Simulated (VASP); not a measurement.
Runs of VASP 6.6.1 on ZnSe7. The structure is that of space group Pm-3m (No. 221), or close to it. The cells are those of the table. The cell was generated, and may not be a known phase.

```tsv
task	cell	k mesh	cutoff (eV)	smearing	gap on the mesh (eV)	pressure (GPa)	relaxed volume (Å³/atom)
relaxation of cell and atoms	relaxed from a = 6.366 Å, 8 atoms	3 × 3 × 3	600	gaussian 0.2 eV	none	0.2	21.93
single point	a = 5.592 Å, 8 atoms	6 × 6 × 6	520	gaussian 0.1 eV	none	0.0	-
relaxation of cell and atoms	relaxed from a = 5.615 Å, 8 atoms	6 × 6 × 6	600	gaussian 0.1 eV	-	0.0	21.87
single point	a = 5.615 Å, 8 atoms	3 × 3 × 3	520	gaussian 0.2 eV	none	(a)	-
```

Alike in all rows: level PBE; potentials or basis VASP PAW PBE potentials, release 64 (Zn, Se); no spin polarisation.

**Question.** Estimate the missing entries.

**Answer.** (a) -0.3.

Caveats: some runs use coarse meshes; the highest band isn't always empty, so the run may have too few bands (at least some runs); the volume moved by over 15 % at a fixed basis, so the end points are rough (at least some runs).

A k mesh can miss the band edges, and the runs leave out spin-orbit coupling on Se.

A gap of «none» marks levels without a gap at the run's occupations.

Wall times with 8 atoms in the input: PBE single point (2 runs), 17 to 59 s each; PBE cell relaxation (2 runs), 2.2 to 3.2 min each. They ran on one MPI rank of Intel Xeon 6975P-C (Granite Rapids). Launch command: `mpirun -np 1 vasp_std > vasp.out`. Each time covers all that its run computed. The hosts were shared with other jobs.

Checking the settings:

There is a warning in the output of one of the VASP runs behind these results (ZnSe7, PBE, 6×6×6 mesh):

```
Your highest band is occupied at some k-points! Unless you are
performing a calculation for an insulator or semiconductor, without
unoccupied bands, you have included TOO FEW BANDS!! Please increase
the parameter NBANDS in file INCAR to ensure that the highest band
is unoccupied at all k-points. It is always recommended to include
a few unoccupied bands to accelerate the convergence of
molecular-dynamics runs (even for insulators or semiconductors),
since the presence of unoccupied bands improves wavefunction
prediction and helps to suppress 'band-crossings'.
```

With 32 bands the highest one wasn't always empty. A run without an empty band can't tell whether further states should be occupied, and if they should, its results are off.

So the calculation was run again with this line in the INCAR, and nothing else changed:

```
NBANDS = 45
```

The warning no longer appears.

|  | first run | second run |
| --- | --- | --- |
| relaxed volume per atom (Å³) | 21.87 | 21.87 |

Here the values hardly move, which could only be known by checking.

Both runs used VASP 6.6.1, the later one in a build with local bug fixes. The second took 7.8 min on one core of an Intel Xeon Platinum 8375C, on a shared host.
